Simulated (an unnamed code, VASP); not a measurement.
**Ir5Ru in VASP and in the unnamed code**

The input INCAR:

```
PREC     = Accurate       # precision mode
ENCUT    = 600            # plane-wave cutoff, eV
EDIFF    = 1E-6           # SCF threshold, eV
ISMEAR   = 0              # smearing method
SIGMA    = 0.1            # smearing width, eV
LREAL    = F              # projectors in reciprocal space
LASPH    = T              # aspherical terms in the spheres
NELM     = 60             # most SCF steps
ALGO     = Fast           # electronic algorithm
ISIF     = 3              # what is computed and relaxed
LWAVE    = F              # write WAVECAR
LCHARG   = F              # write CHGCAR
GGA      = PE             # functional
IBRION   = 2              # ionic algorithm
NSW      = 100            # ionic steps
EDIFFG   = -0.01          # ionic threshold
```

KPOINTS

```
regular mesh
0
Gamma
  18 18 4
```

POSCAR

```
Ir5Ru
1.0
    2.7274461000      0.0000000000      0.0000000000
   -1.3637231000      2.3620377000      0.0000000000
    0.0000000000      0.0000000000     13.3892047000
Ru Ir
1 5
Direct
    0.0000000000      0.0000000000      0.5000000000
    0.3333333000      0.6666667000      0.8331110000
    0.6666667000      0.3333333000      0.6638260000
    0.3333333000      0.6666667000      0.3361740000
    0.6666667000      0.3333333000      0.1668890000
    0.0000000000      0.0000000000      0.0000000000
```

Input for the unnamed code:

```yaml
crystal:
  lattice:
    - [2.7274461, 0.0, 0.0]
    - [-1.3637231, 2.3620377, 0.0]
    - [0.0, 0.0, 13.3892047]
  atoms:
    - { symbol: Ru, position: [0.0, 0.0, 0.5] }
    - { symbol: Ir, position: [0.3333333, 0.6666667, 0.833111] }
    - { symbol: Ir, position: [0.6666667, 0.3333333, 0.663826] }
    - { symbol: Ir, position: [0.3333333, 0.6666667, 0.336174] }
    - { symbol: Ir, position: [0.6666667, 0.3333333, 0.166889] }
    - { symbol: Ir, position: [0.0, 0.0, 0.0] }
basis:
  ecutwfc: 420
kpoints:
  mp_grid: { grid: [18, 18, 4] }
hamiltonian:
  xc: pbe
scf:
  occupations: { method: gaussian, width: 0.1 }
output:
  forces: true
  stress: true
  eigenvalues: true
relax:
  adjacent_minimum: "off"
  f_tol: 0.01
  max_steps: 80
  cell: { stress_tol: 0.05 }
```

Alike in both runs: task relaxation of cell and atoms; functional PBE; k mesh 18 × 18 × 4; occupations gaussian, width 0.1 eV; no spin polarisation.

|  | VASP | unnamed code |
| --- | --- | --- |
| version | VASP 6.6.1 | unnamed code |
| potentials or method | VASP PAW PBE potentials, release 64 (Ru_pv, Ir), cutoff 600 eV | scalar-relativistic, plane waves, PAW |
| valence electrons in the cell | 59 | 101 |

|  | VASP | unnamed code | unnamed code less VASP |
| --- | --- | --- | --- |
| gap on the k mesh at the Fermi level, each at its own relaxed structure (eV) | none | none | - |
| relaxed volume (Å³/atom) | 14.40 | 14.38 | -0.020 |
| relaxed length of the cell vector where the two differ most in proportion (Å) | 2.729 | 2.727 | -0.0013 |

A gap of «none» marks a metal or a gap that the smearing closes. VASP's potentials hold 59 valence electrons a cell and the unnamed code's 101, so a difference there can come from the potentials and not from the codes.

Spin-orbit coupling is off throughout. Noted on VASP's run: too few bands were computed for a metal, which may touch its energy and stress.

Run times:

- unnamed code: 20 s of wall time on 4 threads of an Intel Xeon Platinum 8259CL (Skylake/Cascade Lake), started by `dft run input.yaml --threads 4 --pin off --max-ram 8192MiB --backend cpu --events-out ev --progress --plain --runs-dir out`.

Each time is that of a single run on a host shared with other jobs, which can slow it. The unnamed code's time covers its whole relaxation, of 2 steps. The unnamed code was a development build.

A second look at the settings:

The output of the VASP run above holds a warning:

```
Your highest band is occupied at some k-points! Unless you are
performing a calculation for an insulator or semiconductor, without
unoccupied bands, you have included TOO FEW BANDS!! Please increase
the parameter NBANDS in file INCAR to ensure that the highest band
is unoccupied at all k-points. It is always recommended to include
a few unoccupied bands to accelerate the convergence of
molecular-dynamics runs (even for insulators or semiconductors),
since the presence of unoccupied bands improves wavefunction
prediction and helps to suppress 'band-crossings'.
```

With 35 bands the highest one wasn't always empty. A run without an empty band can't tell whether further states should be occupied, and if they should, its results are off.

The run was repeated with this line in the INCAR, all else as before:

```
NBANDS = 49
```

The warning no longer appears.

|  | first run | second run |
| --- | --- | --- |
| relaxed volume per atom (Å³) | 14.40 | 14.40 |
| relaxed length of the first cell vector (Å) | 2.729 | 2.729 |

Here the values hardly move, which could only be known by checking.

Both runs used VASP 6.6.1, the later one in a build with local bug fixes.
